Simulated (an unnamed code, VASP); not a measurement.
# SiSe2 in two plane-wave programs, part 2 of 2

Aim: how closely do two programs agree when they are given the same cell, functional and k mesh? The cell is taken from a series of runs on this material, whose earlier steps may have relaxed, scaled, displaced or heated it; both programs get it as it stands.

VASP 6.6.1 and the unnamed code.

So far: Starting point; VASP: zone-centre phonons, PBE.

## Step 3: unnamed code: zone-centre phonons, PBE

Level of this step: the unnamed code beside VASP: Kohn-Sham DFT, plane waves, PBE (unnamed code).

The unnamed code runs on its PAW soft_1 files.

The same cell, functional, mesh and smearing now go to the unnamed code, which takes its cutoff from its data sets.

The input, input.yaml:

```yaml
crystal:
  lattice:
    - [3.4359137026, 0.0, 0.0]
    - [-1.7179568513, 3.1243679792, 0.0]
    - [0.0, 0.0, 30.46]
  atoms:
    - { symbol: Si, position: [0.332201685, 0.6644033699, 0.3282994091] }
    - { symbol: Se, position: [0.6672324909, 0.3344649817, 0.3804230669] }
    - { symbol: Se, position: [0.6672324909, 0.3344649817, 0.2761757513] }
  periodic: [true, true, false]
kpoints:
  mp_grid: { grid: [15, 15, 1] }
hamiltonian:
  xc: pbe
  pseudopotentials: { kind: paw, paw: { folder: soft_1 } }
scf:
  occupations: { method: methfessel_paxton, width: 0.2 }
output:
  eigenvalues: true
phonons:
  method: dfpt
```

Run with:

```console
$ dft run input.yaml --threads 4 --pin off --max-ram 16384MiB --backend cpu --events-out ev --progress --plain --runs-dir out
```

Numbers of over 12 decimals in the logs are rounded to 6 here.

The program printed:

```text
Warning: crystal.symmetry: narrowed to the stabiliser of the run's FFT grids — unitary ops 4 → 2. A phonons.method: dfpt run fills in the rows of the dynamical matrix that it does not solve by its symmetry operations, which is exact only for operations that map its FFT grids onto themselves: filled in by any other, the frequencies could depend on the order in which like atoms are typed, or, by more than the grids' own error, on where the crystal sits among the grids' points. Excluded: 2 operations. The run can therefore solve more perturbations, solve them on more k-points, or both, and cost more. [rest of the remark cut]
Engine: dft, aarch64-unknown-linux-gnu
Pseudopotentials: kind: paw
Pseudopotential: Si, paw, valence charge 4, recommended cutoff 420 eV (normal), soft_1/Si.paw
Pseudopotential: Se, paw, valence charge 16, recommended cutoff 420 eV (normal), soft_1/Se.paw
Functional definition: PBE
  parameter kappa = 0.804
  parameter beta = 0.066725
  exchange = pbe_x(kappa = kappa, mu = beta*pi^2/3)
  correlation = pbe_c(beta = beta)
Crystal: 3 atoms, lattice volume = 326.990 Å³
Basis set: ecut = 420 eV, 6303 PW (Γ), exchange–correlation on 48×48×432 points (8 copies of the dense FFT grid, shifted against one another)
Bands: 22, of which v1, the nominal top of the filled ones, is band 18 counted from 1 (17 counted from 0)
Symmetry: 4 space group operations
k-points: 64 of 225 (irreducible under 2 space group operations, time reversal used)
Non-local potential: Si, projectors of the file, l = 0: 2, l = 1: 2, l = 2: 1
Non-local potential: Se, projectors of the file, l = 0: 2, l = 1: 2, l = 2: 3, l = 3: 1
PAW form: soft (Blöchl's): semilocal exchange-correlation on the pseudo side does not see the compensation charge
PAW one-centre angular grid: Si, 110 points (default); XC on 64 Gauss nodes
PAW one-centre angular grid: Se, 590 points (default); XC on 64 Gauss nodes
Initial density: superposition of atomic densities (neutral atoms: chi_scale 0, normalization atom)
Initial wavefunctions: pseudopotential atomic-orbital guess
Functional: x = pbe(κ = 0.804, μ = 0.219515), c = pbe(β = 0.066725)
iter 1 solved again at ethr=1.96e-3 eV; its pass at ethr=3.10e-3 eV (dr2=7.06e-1 eV) is discarded
SCF iter   1: F=—  HF=-11573.875259 eV  |F-HF|=—  |Δ(HF+E_count)|=         —  Δρ=1.39e-2  dr2=7.13e-1  ethr=1.96e-3  ⟨swp⟩=1.1  Hψ=11681  notcnv=0
preconditioner: auto → LDOS  [metal: Δε(μ)=0.030 eV  Ē_g=9.200 eV  σ=0.200 eV  W_gap=0.13  n_scr=18 (ndim 8)  ℏωp=8.2 eV  f_vac=0.763  D(μ)=1.10/eV (n_scr^D=6)  β→1.0]
SCF iter   2: F=—  HF=-11573.728327 eV  |F-HF|=—  |Δ(HF+E_count)|=   1.47e-1  S|Δr|=    0.00e0  Δρ=4.01e-3  dr2=7.65e-2  ethr=1.96e-3  ⟨swp⟩=3.2  Hψ=2675  notcnv=0
SCF iter   3: F=—  HF=-11573.710960 eV  |F-HF|=—  |Δ(HF+E_count)|=   1.74e-2  S|Δr|=    0.00e0  Δρ=1.46e-3  dr2=2.06e-2  ethr=2.12e-4  ⟨swp⟩=3.9  Hψ=3960  notcnv=0
SCF iter   4: F=—  HF=-11573.704675 eV  |F-HF|=—  |Δ(HF+E_count)|=   6.29e-3  S|Δr|=    0.00e0  Δρ=2.92e-4  dr2=4.42e-4  ethr=5.73e-5  ⟨swp⟩=3.4  Hψ=2698  notcnv=0
SCF iter   5: F=—  HF=-11573.704645 eV  |F-HF|=—  |Δ(HF+E_count)|=   2.94e-5  S|Δr|=    0.00e0  Δρ=7.63e-5  dr2=2.68e-5  ethr=1.23e-6  ⟨swp⟩=2.8  Hψ=2845  notcnv=0
SCF iter   6: F=—  HF=-11573.704660 eV  |F-HF|=—  |Δ(HF+E_count)|=   1.46e-5  S|Δr|=    0.00e0  Δρ=2.87e-5  dr2=3.83e-6  ethr=7.44e-8  ⟨swp⟩=3.0  Hψ=3013  notcnv=0
SCF iter   7: F=—  HF=-11573.704661 eV  |F-HF|=—  |Δ(HF+E_count)|=   8.04e-7  S|Δr|=    0.00e0  Δρ=4.85e-6  dr2=7.50e-8  ethr=1.06e-8  ⟨swp⟩=3.0  Hψ=3154  notcnv=0
SCF iter   8: F=—  HF=-11573.704694 eV  |F-HF|=—  |Δ(HF+E_count)|=   3.33e-5  S|Δr|=    0.00e0  Δρ=1.01e-6  dr2=3.26e-9  ethr=2.08e-10  ⟨swp⟩=3.0  Hψ=3003  notcnv=0
SCF iter   9: F=—  HF=-11573.704694 eV  |F-HF|=—  |Δ(HF+E_count)|=   1.52e-8  S|Δr|=    0.00e0  Δρ=1.33e-7  dr2=5.10e-11  ethr=9.06e-12  ⟨swp⟩=3.1  Hψ=2395  notcnv=0
SCF iter  10: F=-11573.704694 eV  HF=-11573.704694 eV  |F-HF|=9.46e-11  |Δ(HF+E_count)|=   1.25e-9  S|Δr|=    0.00e0  Δρ=3.07e-8  dr2=3.72e-12  ethr=1.00e-12  ⟨swp⟩=14.7  Hψ=10855  notcnv=0
SCF 1 converged in 10 iterations: F = -11573.704694 eV  dr2 = 3.72e-12
  greatest PAW one-centre occupation: 1.000 electrons in one spin orbital (limit 2), on the Se atom at site 2 (counted from 0), in its partial waves of l = 2
DFPT response loops at Γ: preconditioner auto → none (partly filled bands, converged f_vac=0.766); β = 0.50; Broyden in place of MSR1
SCF converged after 10 iterations
Stability not checked: this state was not tested for a lower state beside it, because cold or Methfessel-Paxton smearing, or corrected tetrahedra, fill the levels in a way that the test cannot read (fill_not_monotonic; see scf.lower_state_search)
Free energy (F): -11573.704694 eV
Harris-Foulkes:  -11573.704694 eV  (|F-HF|=9.46e-11)
Internal energy: -11573.706137 eV  (E = F + TS)
E sigma→0 (E₀):  -11573.705055 eV
Entropy (-TS):   0.001443 eV (0.481 meV/atom)
Fermi energy:    -5.393117 eV
Step filling:    the computed levels leave a gap of 0.0166 eV = 0.1 smearing widths at the electron count; against every level under it full and every level over it empty, smearing changes F+E_penalty+E_count by -0.838 meV and its σ→0 estimate by -1.199 meV
--- Per-component energies (eV) ---
  E_band       = -1238.536428
  E_kinetic    = 260.631664
  E_local      = -68954.191393  (includes V_loc(G=0)·N_el)
  E_nonlocal   = -687.605113
  E_hartree    = 34373.909500
  E_xc         = -225.452094
  E_vxc        = -226.967239  (∫ρ·V_xc dr)
  E_paw        = -4771.434119  (= ΣΔE_a)
  E_vpaw       = -378.222660  (= ΣTr[D̂ρ^β])
  E_aug_tail   = -0.000743  (compensation charges beyond the density's cutoff)
  E_ewald      = 28430.436161
  E_smearing   = 0.001443  (= −TS)
  E_closure    = 0.000000  (closes the sum)
  Σ components = -11573.704694   (vs F -11573.704694, Δ=0.00e0)
--- Band table (eV; the first three rows and the last of 64) ---
  k-point 0: bands = [... 14 lower, -6.6285, -6.3454, -5.2295, -4.9513, -4.6457, -2.3058, -1.7821, -1.5399]
  k-point 1: bands = [... 14 lower, -7.2267, -6.4426, -5.6036, -5.0085, -4.1649, -2.4075, -1.6514, -1.2404]
  k-point 2: bands = [... 14 lower, -7.5548, -6.6902, -6.3604, -5.1629, -3.6736, -2.4965, -1.3257, -0.7203]
  k-point 63: bands = [... 14 lower, -9.8538, -9.4947, -7.4069, -6.0030, -4.5354, -2.4909, -1.2299, -0.5049]
--- Phonons (Γ-DFPT): 9 representative perturbations + reference, on 64 of 225 k-points (Σ response iterations 35) ---
  ASR residual: 3.025e-5 → 0.000e0 eV/Å²; symmetrization residual: 1.948e-6 eV/Å²
  The last average, over the group as it would stand without the narrowing to the FFT grids, took up to 2.053e-6 eV/Å² of the zone centre's force constants
  ASR residual per site (eV/Å²): 3.01e-5 2.93e-5 3.02e-5
  Γ frequencies (cm⁻¹): -124.86 -113.69 0.00 0.00 0.00 157.80 199.02 226.44 349.74
  non-analytic LO–TO correction: not included (Born effective charges unavailable; polar crystals: no LO–TO splitting at Γ)
```

Run time: 2.1 min. Hardware: 4 threads of Arm Neoverse V1, shared host; peak memory 1.8 GiB.

Reading the cycles: dr2 is the Hartree energy of the density residual (eV), the measure of convergence; HF is the Harris–Foulkes estimate of the energy, which meets the free energy F at convergence.

## Step 4: Side by side

Known differences besides the potentials themselves: the unnamed code cuts the interaction across the vacuum, VASP repeats the sheet with a dipole correction (LDIPOL); the data sets hold 36 valence electrons in the unnamed code (on its PAW soft_1 files) and 16 in VASP; the cutoff is 420 eV in the unnamed code and 500 eV in VASP. Total energies have different zeros and are not compared.

Both answers:

| quantity | unnamed code | VASP | difference |
| --- | --- | --- | --- |
| frequency 3 of the sorted lists (cm⁻¹) | 0.0 | -109.0 | +109.0 |

That frequency is where the two lists differ most. Here are all the zone-centre modes by rising frequency (cm⁻¹; imaginary ones negative). Three are rigid translations and should lie at zero:

| program | modes |
| --- | --- |
| unnamed code | -124.9, -113.7, 0.0, 0.0, 0.0, 157.8, 199.0, 226.4, 349.7 |
| VASP | -125.1, -113.6, -109.0, 0.0, 0.0, 158.9, 200.0, 227.2, 337.7 |

Not compared: the zone-centre modes one by one (VASP has an acoustic mode far from zero). Where the cell holds vacuum, a pressure given here is an average over it and none of the material.

## Step 5: Summary of results

| Quantity | Value |
| --- | --- |
| difference in frequency 3 of the sorted lists (zone-centre phonons, PBE) | 109 cm⁻¹ |

**Reading.** The difference in frequency 3 of the sorted lists is 109 cm⁻¹ (zone-centre phonons, PBE). The data sets hold unlike numbers of valence electrons (36 in the unnamed code and 16 in VASP), so part of the differences may come from the potentials. What causes the difference of the zone-centre phonons, PBE pair stays open here. How closely two codes agree says nothing of how well the functional describes the real material.

## A fault in the set-up: the dipole correction in a response run

The run discussed here is shown in an earlier part, not in this one.

The input of VASP's phonon run of SiSe2 at PBE combines linear response (IBRION = 8) with the dipole correction (LDIPOL). VASP doesn't warn of that, but in this version the combination can spoil the modes that move atoms along the normal. The modes show it: a free slab can be moved in any direction at no cost, so three of them must be zero, yet only two lie within 10 cm⁻¹ of zero.

The rerun leaves the dipole correction out. Changes to INCAR:

```diff
-LDIPOL = .TRUE.
-IDIPOL = 3
-DIPOL = 0.5 0.5 0.328
-LVHAR = .TRUE.
-KPAR = 2
+KPAR = 4
```

KPAR shares the k points among the ranks. Before and after:

| run | LDIPOL |
| --- | --- |
| first run | on |
| rerun | off |
| finite displacements | on |

The modes in cm⁻¹, with imaginary ones negative and each column sorted, so that a row need not be the same vibration throughout:

| no. | first run | rerun | finite displacements | unnamed code, unchanged |
| --- | --- | --- | --- | --- |
| 1 | -125.1 | -124.9 | -125.0 | -124.9 |
| 2 | -113.6 | -113.6 | -113.7 | -113.7 |
| 3 | -109.0 | 0.0 | -0.1 | 0.0 |
| 4 | 0.0 | 0.0 | 0.0 | 0.0 |
| 5 | 0.0 | 0.0 | 0.0 | 0.0 |
| 6 | 158.9 | 158.9 | 158.9 | 157.8 |
| 7 | 200.0 | 200.0 | 200.0 | 199.0 |
| 8 | 227.2 | 227.1 | 227.1 | 226.4 |
| 9 | 337.7 | 349.5 | 350.0 | 349.7 |

Finite displacements (IBRION = 6) are an independent check, and do work with the dipole correction. Row by row, the rerun and that check differ by at most 0.5 cm⁻¹. The first run was on 2 MPI ranks of AMD EPYC 9R45 (Zen 5), shared host. The new runs used another build of VASP 6.6.1, on 4 MPI ranks of AMD EPYC (Zen 3) in a virtual machine, shared host.

Row by row, the first run and the rerun differ most at no. 3 (-109.0 against 0.0 cm⁻¹) and no. 9 (337.7 against 349.5 cm⁻¹). Row by row, the rerun and the unnamed code differ by at most 1.2 cm⁻¹. The new values replace the first ones. The other numbers above are still those of the first settings.

[Lines on the potential files, build, host, timing and source positions are cut from VASP's logs without a mark.]

[Logs are printed without paths, hosts, clocks, repeated set-up lines and the standing remarks that a program may print on its own settings, such as how far it seeks lower states.]

[Hosts, paths, dates, database ids (printed as entryN), source tags and the programs' standing remarks are cut or masked in the printed files.]

[VASP runs that did not converge can be left out without a line of their own.]
